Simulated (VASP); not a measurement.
Wanted: the native input for a VASP 6.6.1 run.

| Quantity | Value |
| --- | --- |
| Task | single point |
| Functional | PBE |
| Potentials or basis | VASP PAW PBE potentials, release 64 (Co, Fe, Zr_sv) |
| Cutoff | 400 eV |
| k mesh | 1 × 1 × 1, shifted |
| Occupations | fermi-dirac, width 0.2249 eV |
| Spin | no spin polarisation |
| Dipole correction | no |
| Further INCAR settings | LREAL = Auto; ALGO = Normal; EDIFF = 1e-06; NBANDS = 105; ISYM = -1 |

The structure of ZrFe5Co14 lies in POSCAR:

```
ZrFe5Co14
1.0
    6.0449880000     -0.0587590000     -0.2216450000
   -0.0587590000      6.4854100000     -0.0245630000
   -0.2216450000     -0.0245630000      6.0708720000
Co Fe Zr
14 5 1
Direct
    0.6833574632      0.1295936946      0.0679819925
    0.9786273507      0.6130853552      0.7711895548
    0.8611347309      0.9543659544      0.4199441692
    0.4287019586      0.3687426553      0.2532754885
    0.8285346361      0.5061336287      0.3909225429
    0.5968528703      0.4837353966      0.9645768264
    0.2295942132      0.7804915377      0.6510156404
    0.4885065855      0.7582874399      0.2666932949
    0.5184975728      0.8726814507      0.8758542544
    0.8871111276      0.7331927430      0.0992869161
    0.7257109710      0.2044698936      0.6752449405
   -0.0278953816      0.9501001928      0.8602937830
    0.4934877696      0.0735031604      0.4396565361
    0.5163562785      0.5838858443      0.5818717271
    0.2273356401      0.9813960969      0.1538918693
    0.3406092931      0.1788252546      0.9211103169
    0.2801238840      0.6475642433      0.9773569890
    1.0324261208      0.3475832863      0.0444894532
    0.1694740908      0.6055590582      0.3218110071
    0.1335812542      0.2186826684      0.5337973061
```

These files were run (other wordings do the same):

INCAR

```
PREC = Accurate
ENCUT = 400
EDIFF = 1E-6
ISMEAR = -1
SIGMA = 0.2249
LREAL = Auto
LASPH = True
NELM = 120
ALGO = Normal
ISIF = 2
LWAVE = False
LCHARG = False
GGA = PE
NBANDS = 105
ISYM = -1
GGA_COMPAT = False
```

KPOINTS

```
explicit points
1
Reciprocal
  0.25000000   0.25000000   0.25000000 1
```

Potentials or basis: VASP PAW PBE potentials, release 64 (Co, Fe, Zr_sv).

The run is started by

```bash
$ cat potpaw_PBE.64/Co/POTCAR potpaw_PBE.64/Fe/POTCAR potpaw_PBE.64/Zr_sv/POTCAR > POTCAR
$ mpirun -np 1 vasp_std > vasp.out
```

It gave:

- Pressure: 4.4 GPa
- Largest force: 5.821 eV/Å

Caveat: the atoms stand as in a frame of molecular dynamics; the run has no spin polarisation.

Run time: 100 s on 1 thread of Intel(R) Xeon(R) 6975P-C (Granite Rapids), on a shared host, peak memory 0.25 GiB.

A second look at the settings:

The output of the VASP run above holds a warning:

```
Your highest band is occupied at some k-points! Unless you are
performing a calculation for an insulator or semiconductor, without
unoccupied bands, you have included TOO FEW BANDS!! Please increase
the parameter NBANDS in file INCAR to ensure that the highest band
is unoccupied at all k-points. It is always recommended to include
a few unoccupied bands to accelerate the convergence of
molecular-dynamics runs (even for insulators or semiconductors),
since the presence of unoccupied bands improves wavefunction
prediction and helps to suppress 'band-crossings'.
```

With 105 bands the highest one wasn't always empty. A run without an empty band can't tell whether further states should be occupied, and if they should, its results are off.

So the calculation was run again with this line in the INCAR, and nothing else changed:

```
NBANDS = 147
```

The warning no longer appears.

|  | first run | second run |
| --- | --- | --- |
| pressure (GPa) | 4.43 | 4.46 |
| largest force on an atom (eV/Å) | 5.821 | 5.822 |

Here the values hardly move, which could only be known by checking.

Both runs used VASP 6.6.1, the later one in a build with local bug fixes. The second took 152 s on one core of an Intel Xeon Platinum 8375C, on a shared host.
